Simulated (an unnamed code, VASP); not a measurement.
# Ti15O32 (V_Ti): VASP beside the unnamed code, part 2 of 3

Aim: how closely do two programs agree when they are given the same cell, functional and k mesh? The structure shown is the end of the unnamed-code relaxation below.

VASP 6.6.1 and the unnamed code.

So far. Step 3 (VASP: single point, LDA, pair 1): The run ends at a pressure of 2.09 GPa, with forces up to 0.50 eV/Å.

## 4. Differences

Known differences besides the potentials themselves: VASP starts from the moments at which the unnamed code ended; fixed occupations in the unnamed code, narrow Gaussian smearing in VASP; the cutoff is 420 eV in the unnamed code and 520 eV in VASP (PREC = Accurate, projectors in real space); VASP's log shows a relativistic correction to its local exchange, the unnamed code's none; site moments are counted in spheres of each program's own size. Total energies have different zeros and are not compared.

Compared:

| quantity | unnamed code | VASP | difference |
| --- | --- | --- | --- |
| total moment, fixed by the input (μB) | 2.00 | 2.00 | 0.00 |
| moment on O37 (μB) | 0.64 | 0.41 | +0.24 |
| moment on O39 (μB) | 0.08 | 0.31 | -0.23 |
| moment on O43 (μB) | 0.51 | 0.17 | +0.34 |
| moment on O42 (μB) | 0.15 | 0.13 | +0.02 |
| moment on O20 (μB) | -0.13 | 0.12 | -0.24 |
| moment on O26 (μB) | 0.10 | 0.09 | +0.01 |
| moment on O36 (μB) | -0.13 | 0.08 | -0.21 |
| moment on O18 (μB) | 0.08 | 0.07 | +0.01 |

Forces on 7 of the 47 atoms, those with the largest forces and the largest differences (eV/Å; atoms numbered as in POSCAR):

| atom | unnamed code x, y, z | VASP x, y, z |
| --- | --- | --- |
| Ti3 | -0.008, 0.002, -0.001 | 0.205, 0.011, -0.174 |
| Ti10 | -0.005, -0.001, -0.001 | -0.178, -0.026, -0.179 |
| Ti11 | 0.002, -0.007, 0.004 | -0.054, -0.418, -0.276 |
| Ti13 | -0.007, -0.001, 0.001 | 0.005, 0.261, 0.127 |
| Ti15 | 0.002, 0.004, -0.002 | 0.193, 0.420, -0.064 |
| O37 | 0.001, 0.001, -0.003 | 0.012, -0.105, 0.281 |
| O45 | -0.001, 0.001, 0.000 | -0.002, -0.239, -0.053 |

The forces differ by 90 meV/Å r.m.s., where the r.m.s. force is 0.003 eV/Å in the unnamed code and 0.090 eV/Å in VASP: the atoms lie near their places of rest in the unnamed code, so a percentage would say little (all taken over all components). VASP's last cycles still show a density residual of 2e-02, so its state may not be settled. The two runs ended with unlike total or site moments, perhaps in different magnetic states; the other differences may follow from that, so they don't measure the programs' precision.

## 5. The unnamed code: relaxation, LDA

This run makes the geometry at which the two programs are then compared.

The structure compared here is the end of the unnamed-code relaxation.

The input, input.yaml:

```yaml
crystal:
  lattice:
    - [3.73903267, 0.0, 0.0]
    - [0.0, 3.73903267, 0.0]
    - [0.0, 0.0, 9.45758532]
  atoms:
    - { symbol: Ti, position: [0.0, 0.0, 0.0] }
    - { symbol: Ti, position: [0.5, 0.5, 0.5] }
    - { symbol: Ti, position: [0.0, 0.5, 0.25] }
    - { symbol: Ti, position: [0.5, 0.0, 0.75] }
    - { symbol: O, position: [0.0, 0.5, 0.45794644] }
    - { symbol: O, position: [0.5, 0.0, 0.95794644] }
    - { symbol: O, position: [0.0, 0.0, 0.20794644] }
    - { symbol: O, position: [0.5, 0.5, 0.70794644] }
    - { symbol: O, position: [0.0, 0.5, 0.04205356] }
    - { symbol: O, position: [0.5, 0.0, 0.54205356] }
    - { symbol: O, position: [0.0, 0.0, 0.79205356] }
    - { symbol: O, position: [0.5, 0.5, 0.29205356] }
  supercell: [2, 2, 1]
  defects: [{ vacancy: 25 }]
total_charge: -1
basis:
  ecutwfc: 420
  xc_grid: 2
hamiltonian:
  xc: lda
kpoints:
  mp_grid: { grid: [1, 1, 1], shift: [0.25, 0.25, 0.25] }
magnetization:
  spin_polarized: true
  initial_magnetization: 1
  spin_locking: { lock_magnetization: hard }
scf:
  occupations: { method: fixed }
  max_iter: 100
output:
  forces: true
  charged_corrections:
    epsilon: [6.87, 6.87, 6.27]
    static_epsilon: [53.34, 53.34, 27.44]
relax:
  f_tol: 0.02
  max_steps: 80
  random_displacement: { amplitude: 0.05, seed: 8666 }
checkpoint:
  write: "../qm1_M1.relax.run"
  compress: false
  write_wavefunctions: true
  write_every: 100000
```

On the command line:

```sh
dft run input.yaml --threads 4 --pin off --max-ram 6594MiB --backend cpu --events-out ev --progress --plain --runs-dir out
```

Numbers of over 12 decimals in the logs are rounded to 6 here.

The log of the run:

```text
[...]
Crystal: 47 atoms, lattice volume = 528.882 Å³
Basis set: ecut = 420 eV, 10375 PW (Γ), exchange–correlation on 100×100×128 points (8 copies of the dense FFT grid, shifted against one another)
Bands: 234, of which v1, the nominal top of the filled ones, is band 187 counted from 1 (186 counted from 0)
Symmetry: 1 space group operations
k-points: 1
[...]
Starting moments: Σ|m| = 1 μB on 47 of 47 sites
[...]
- { symbol: Ti, position: [-0.00269379, 0.748550, 0.251317] }
    - { symbol: Ti, position: [0.247195, 0.498249, 0.748511] }
[...]
- { symbol: Ti, position: [0.501557, 0.497526, -0.000147097] }
    - { symbol: Ti, position: [0.749545, 0.749856, 0.507553] }
    - { symbol: Ti, position: [0.501254, 0.752262, 0.251214] }
    - { symbol: Ti, position: [0.749059, 0.492270, 0.733296] }
[...]
- { symbol: O, position: [0.493516, 0.750435, 0.042348] }
    - { symbol: O, position: [0.753907, 0.505335, 0.546151] }
    - { symbol: O, position: [0.498026, 0.499875, 0.789518] }
    - { symbol: O, position: [0.749757, 0.749746, 0.290648] }
```

Wall time 3.8 min (4 threads of Arm Neoverse V2, shared host); peak memory 1.6 GiB.

## 6. VASP: single point, LDA, pair 2

The same cell, functional (in two slightly different forms) and mesh now go to VASP, with its own data sets.

The input, INCAR:

```
SYSTEM = Ti15O32
PREC = Accurate
ENCUT = 520
EDIFF = 1E-06
NELM = 200
ISMEAR = 0
SIGMA = 0.01
LREAL = Auto
ALGO = Normal
GGA = PW92
NELECT = 373
NBANDS = 224
ISPIN = 2
MAGMOM = -0.01 0 -0.02 0.01 -0.01 -0 -0.01 0.01 -0.01 -0.02 0.01 -0.01 -0 -0.01 0.01 0.03 0.06 0.12 -0.05 0.11 0 -0.09 0.05 0.01 0.05 0.06 -0.04 0.04 0 -0.06 0.05 0.03 0.1 0.07 -0.18 0.11 0.01 -0.07 0.35 -0 0.1 0.11 -0.03 0.03 0.03 -0.12 0.07
LASPH = .TRUE.
LMAXMIX = 4
LORBIT = 11
LWAVE = .FALSE.
LCHARG = .FALSE.
ISIF = 2
ISYM = 0
NUPDOWN = 1
GGA_COMPAT = .FALSE.
NCORE = 2
```

The input, POSCAR:

```
Ti15O32
1.0
    7.4780653400      0.0000000000      0.0000000000
    0.0000000000      7.4780653400      0.0000000000
    0.0000000000      0.0000000000      9.4575853200
Ti O
15 32
Direct
    0.9950763406      0.0010918670      0.9994232618
    0.2500798909      0.2495632960      0.4919230146
    0.9962234765      0.2499014902      0.2654079369
    0.2495408524      0.0026286004      0.7485552264
    0.9945397040      0.4968204494      0.9999057162
    0.2498089101      0.7496303660      0.4997169056
    0.9973062094      0.7485500997      0.2513169317
    0.2471953367      0.4982491797      0.7485112320
    0.5022066820      0.0022282254      0.0001844103
    0.5062831908      0.2510395889      0.2649947217
    0.7488477944      0.0055457725      0.7332219153
    0.5015574046      0.4975259253      0.9998529029
    0.7495445269      0.7498563430      0.5075530062
    0.5012538883      0.7522615193      0.2512144147
    0.7490593359      0.4922699377      0.7332959669
    0.0054464114      0.2497806872      0.4524492462
    0.2484607198      0.0006517574      0.9580620420
    0.9983660439      0.9996252002      0.2098284369
    0.2486022488      0.2497225159      0.7083011550
    0.0030198457      0.2497148701      0.0319595648
    0.2513237294      0.9994450372      0.5416607469
    0.9982508098      0.0005346463      0.7897516828
    0.2509323912      0.2485291292      0.2817079595
    0.0008792126      0.7496985841      0.4576059961
    0.2485126093      0.5004257674      0.9572485787
    0.9987365308      0.4996157789      0.2086870504
    0.2468350209      0.7500328556      0.7094369572
    0.0050619474      0.7499663974      0.0418998817
    0.2500798516      0.5007492698      0.5416297831
    0.9979202841      0.4967914184      0.7900070323
    0.2498896415      0.7507485663      0.2908896779
    0.4953433348      0.2523750706      0.4525567242
    0.7488279103      0.9920977409      0.9683642114
    0.5015580182      0.0002049545      0.2096057682
    0.7410192225      0.2491959891      0.7592317036
    0.4949200085      0.2507439560      0.0331146884
    0.7537888725      0.9941944295      0.5463091750
    0.4985101770      0.0007189352      0.7908767384
    0.7507855143      0.2488447260      0.2388492016
    0.4989019104      0.7496283483      0.4581362314
    0.7480644566      0.5082330441      0.9676533771
    0.4998236763      0.5004494361      0.2100609033
    0.7440484808      0.7489697799      0.7178902725
    0.4935164508      0.7504353661      0.0423483072
    0.7539073232      0.5053353018      0.5461509669
    0.4980255891      0.4998750834      0.7895176666
    0.7497573424      0.7497462449      0.2906482948
```

The input, KPOINTS:

```
Points of the shifted mesh
1
Reciprocal
 0.2500000000  0.2500000000  0.2500000000 1
```

The projector-augmented-wave data sets are Ti_sv and O (LDA family, release 64).

On the command line:

```sh
mpirun -np 8 vasp_std
```

The log of the run:

```text
[banner, memory and clock lines left out]
running    8 mpi-ranks, on    1 nodes
[...]
[... a notice as in an earlier step ...]

 LDA part: xc-table for (Slater(with rela. corr.)+PW92), standard interpolation
 POSCAR, INCAR and KPOINTS ok, starting setup
[...]
entering main loop
       N       E                     dE             d eps       ncg     rms          rms(c)
DAV:   1     0.626797947418E+04    0.62680E+04   -0.18078E+05   896   0.194E+03
DAV:   2     0.888615482956E+03   -0.53794E+04   -0.51372E+04   896   0.619E+02
DAV:   3    -0.429013890077E+03   -0.13176E+04   -0.12775E+04  1072   0.269E+02
DAV:   4    -0.550691122103E+03   -0.12168E+03   -0.12082E+03  1216   0.896E+01
DAV:   5    -0.561065557756E+03   -0.10374E+02   -0.10369E+02  1448   0.203E+01BRMIX: very serious problems
 the old and the new charge density differ
 old charge density:   372.00000 new  372.99999
    0.934E+01
DAV:   6    -0.448314048873E+03    0.11275E+03   -0.80526E+02  1280   0.101E+02    0.386E+01
DAV:   7    -0.444685219778E+03    0.36288E+01   -0.14118E+02  1296   0.350E+01    0.243E+01
DAV:   8    -0.443068377985E+03    0.16168E+01   -0.17813E+01  1272   0.143E+01    0.114E+01
DAV:   9    -0.443471262111E+03   -0.40288E+00   -0.12085E+01  1288   0.765E+00    0.736E+00
[...]
DAV:  27    -0.442929375747E+03    0.17140E-05   -0.11347E-05   968   0.904E-03    0.114E-02
DAV:  28    -0.442929376935E+03   -0.11888E-05   -0.42994E-06   656   0.627E-03    0.349E-03
DAV:  29    -0.442929376951E+03   -0.15512E-07   -0.80951E-07   544   0.306E-03
   1 F= -.44292938E+03 E0= -.44292938E+03  d E =-.922133E-13  mag=     1.0000
```

From OUTCAR (step 6):

```text
  Total       15.7608597     16.0134677      9.8965644      1.3896134      0.1169334     -0.1098645
  in kB       47.7454189     48.5106609     29.9803197      4.2096482      0.3542340     -0.3328199
  external PRESSURE =      42.0787999 kB  Pullay stress =       0.0000000 kB

 POSITION                                       TOTAL-FORCE (eV/Angst)
 -----------------------------------------------------------------------------------
      7.44125      0.00817      9.45213         0.016804     -0.017582      0.004462
      1.87011      1.86625      4.65240         0.003990      0.014172      0.053883
      7.44982      1.86878      2.51012         0.016628     -0.001416     -0.155745
      1.86608      0.01966      7.07952        -0.006803     -0.015054      0.007053
      7.43723      3.71526      9.45669         0.018554      0.033585     -0.004122
      1.86809      5.60578      4.72612        -0.007408     -0.012272     -0.013022
      7.45792      5.59771      2.37685         0.015422      0.019313     -0.011118
      1.84854      3.72594      7.07911         0.004352      0.016459      0.001843
      3.75553      0.01666      0.00174        -0.006761     -0.001030     -0.000461
      3.78602      1.87729      2.50621        -0.010178     -0.015581     -0.123963
      5.59993      0.04147      6.93451         0.001932     -0.027179      0.134194
      3.75068      3.72053      9.45619        -0.002694      0.009845     -0.002098
      5.60514      5.60747      4.80023         0.009193     -0.000772     -0.042396
      3.74841      5.62546      2.37588        -0.009625     -0.014479     -0.002745
[...]
-----------------------------------------------------------------------------------
    total drift:                                0.050669      0.004620     -0.000900

  FREE ENERGIE OF THE ION-ELECTRON SYSTEM (eV)
  ---------------------------------------------------
  free  energy   TOTEN  =      -442.9293769510 eV

  energy  without entropy=     -442.9293769510  energy(sigma->0) =     -442.92937695

 magnetization (x)
# of ion       s       p       d       tot
------------------------------------------
    1       -0.001  -0.001  -0.017  -0.018
    2       -0.000   0.003   0.004   0.007
    3       -0.001  -0.001  -0.030  -0.032
    4        0.000   0.001   0.012   0.014
    5       -0.001  -0.001  -0.018  -0.020
    6        0.000   0.000  -0.000  -0.000
    7       -0.001  -0.001  -0.015  -0.017
    8        0.000   0.001   0.013   0.014
    9       -0.001  -0.001  -0.016  -0.018
   10       -0.001  -0.002  -0.031  -0.033
   11        0.001   0.001   0.014   0.016
   12       -0.001  -0.001  -0.016  -0.018
   13        0.000   0.001  -0.003  -0.001
[...]
--------------------------------------------------
tot          0.010   0.929  -0.107   0.833

[... 2 parts as in an earlier step ...]

[... 1 further part left out ...]
[key lines of the parts left out:]
E-fermi :   2.8503
```

The run ends at a pressure of 4.21 GPa, with forces up to 0.20 eV/Å.

## 7. Side by side

Compared:

| quantity | unnamed code | VASP | difference |
| --- | --- | --- | --- |
| total moment, fixed by the input (μB) | 1.00 | 1.00 | 0.00 |
| moment on O39 (μB) | 0.35 | 0.34 | 0.00 |
| moment on O35 (μB) | -0.18 | -0.17 | 0.00 |
| moment on O18 (μB) | 0.12 | 0.12 | 0.00 |
| moment on O46 (μB) | -0.12 | -0.11 | 0.00 |
| moment on O20 (μB) | 0.11 | 0.11 | 0.00 |
| moment on O42 (μB) | 0.11 | 0.11 | 0.00 |
| moment on O36 (μB) | 0.11 | 0.10 | 0.00 |
| moment on O41 (μB) | 0.10 | 0.10 | 0.00 |

Forces on 7 of the 47 atoms, those with the largest forces and the largest differences (eV/Å; atoms numbered as in POSCAR):

| atom | unnamed code x, y, z | VASP x, y, z |
| --- | --- | --- |
| Ti3 | 0.003, -0.003, -0.009 | 0.017, -0.001, -0.156 |
| Ti11 | 0.001, -0.005, -0.001 | 0.002, -0.027, 0.134 |
| Ti15 | 0.001, 0.011, -0.001 | -0.003, 0.030, 0.137 |
| O16 | -0.010, -0.003, 0.011 | -0.103, -0.004, 0.172 |
| O32 | 0.006, -0.001, -0.011 | 0.092, 0.002, 0.146 |
| O37 | 0.000, 0.014, 0.005 | 0.005, 0.103, -0.156 |
| O45 | 0.002, -0.013, 0.006 | 0.007, -0.102, -0.152 |

The forces differ by 41 meV/Å r.m.s., where the r.m.s. force is 0.005 eV/Å in the unnamed code and 0.042 eV/Å in VASP: the atoms lie near their places of rest in the unnamed code, so a percentage would say little (all taken over all components). The cell carries a charge of -1 e against a uniform background, so its pressure also hangs on how the neutralising background is counted, and in a defect's cell a gap may be the spacing between its levels.

## 8. The unnamed code: relaxation, LDA

This run makes the geometry at which the two programs are then compared.

The structure compared here is the end of the unnamed-code relaxation.

Changes to input.yaml since step 5:

```diff
@@ -30,3 +30,3 @@
   spin_polarized: true
-  initial_magnetization: 1
+  initial_magnetization: 3
   spin_locking: { lock_magnetization: hard }
@@ -43,5 +43,5 @@
   max_steps: 80
-  random_displacement: { amplitude: 0.05, seed: 8666 }
+  random_displacement: { amplitude: 0.05, seed: 8667 }
 checkpoint:
-  write: "../qm1_M1.relax.run"
+  write: "../qm1_M3.relax.run"
   compress: false
```

On the command line:

```sh
dft run input.yaml --threads 4 --pin off --max-ram 6594MiB --backend cpu --events-out ev --progress --plain --runs-dir out
```

The log of the run:

```text
[...]
Crystal: 47 atoms, lattice volume = 528.882 Å³
Basis set: ecut = 420 eV, 10375 PW (Γ), exchange–correlation on 100×100×128 points (8 copies of the dense FFT grid, shifted against one another)
Bands: 235, of which v1, the nominal top of the filled ones, is band 187 counted from 1 (186 counted from 0)
Symmetry: 1 space group operations
k-points: 1
[...]
Starting moments: Σ|m| = 3 μB on 47 of 47 sites
[...]
- { symbol: Ti, position: [0.00176839, 0.746773, 0.250060] }
    - { symbol: Ti, position: [0.248503, 0.497695, 0.750296] }
[...]
- { symbol: Ti, position: [0.501736, 0.498683, 0.000488003] }
    - { symbol: Ti, position: [0.754880, 0.746510, 0.505018] }
    - { symbol: Ti, position: [0.503088, 0.751982, 0.250635] }
    - { symbol: Ti, position: [0.749018, 0.497926, 0.736331] }
[...]
- { symbol: O, position: [0.501852, 0.751658, 0.042766] }
    - { symbol: O, position: [0.761837, 0.508156, 0.545175] }
    - { symbol: O, position: [0.498124, 0.502745, 0.791003] }
    - { symbol: O, position: [0.752270, 0.754261, 0.291164] }
```

Run time: 2.8 min. Hardware: 4 threads of Arm Neoverse V2, shared host; peak memory 1.6 GiB.

## Going back: the electronic cycle stopped too early

The run discussed here is shown in an earlier part, not in this one.

The electronic cycle of VASP's single point of Ti15O32 at LDA with no NELECT ended like this:

```text
DAV: 127    -0.445694783071E+03    0.11625E-04   -0.25424E-05   904   0.123E-02    0.155E-01
DAV: 128    -0.445694759264E+03    0.23807E-04   -0.82052E-06   624   0.432E-03    0.155E-01
DAV: 129    -0.445694759435E+03   -0.17131E-06   -0.44020E-07   496   0.196E-03
```

It met EDIFF = 1e-06 eV while the density's residual, rms(c) in the last column, was still 0.015. EDIFF only tests the change in energy from one step to the next, and that can pause while the density is still moving.

The rerun has a tighter EDIFF. Gentler mixing helps it to converge. Changes to INCAR:

```diff
-EDIFF = 1E-06
+EDIFF = 1E-09
-NELM = 200
+NELM = 500
+AMIN = 0.01
+AMIX = 0.1
+BMIX = 1
+AMIX_MAG = 0.4
+BMIX_MAG = 1
```

Before and after:

| run | EDIFF (eV) | last rms(c) | pressure (GPa) | moment of the cell (μB) | largest force (eV/Å) |
| --- | --- | --- | --- | --- | --- |
| first run | 1e-06 | 1.5e-02 | 2.09 | 2.000 | 0.504 |
| test | 1e-08 | 1.8e-04 | 2.18 | 2.000 | 0.181 |
| rerun | 1e-09 | 3.1e-05 | 2.18 | 2.000 | 0.181 |

The last step of the series changes these results by at most 0.01 GPa, 0.001 μB and 0.001 eV/Å, which is about how well the rerun is converged in this setting. The first run was on 8 MPI ranks of Intel Xeon 6975P-C (Granite Rapids), shared host. The new runs used another build of VASP 6.6.1, on 8 MPI ranks of AMD EPYC (Zen 4) in a virtual machine, shared host.

The largest force goes from 0.504 to 0.181 eV/Å (-64.1 %). Single force components change by up to 0.330 eV/Å. These values supersede the first ones. Other numbers and conclusions above still rest on the first settings, and may be off too.

Beside the unnamed code, whose run is unchanged (differences are the unnamed code less VASP):

| quantity | unnamed code | VASP, first | VASP, rerun | difference, first | difference, rerun |
| --- | --- | --- | --- | --- | --- |
| moment of the cell (μB) | 2.000 | 2.000 | 2.000 | 0.000 | 0.000 |

The r.m.s. difference from the unnamed code's forces goes from 90 to 38 meV/Å.

(Part 2 of 3 ends here.)

[Lines on the potential files, build, host, timing and source positions are cut from VASP's logs without a mark.]

[Logs are printed without paths, hosts, clocks, repeated set-up lines and the standing remarks that a program may print on its own settings, such as how far it seeks lower states.]

[Hosts, paths, dates, database ids (printed as entryN), source tags and the programs' standing remarks are cut or masked in the printed files.]
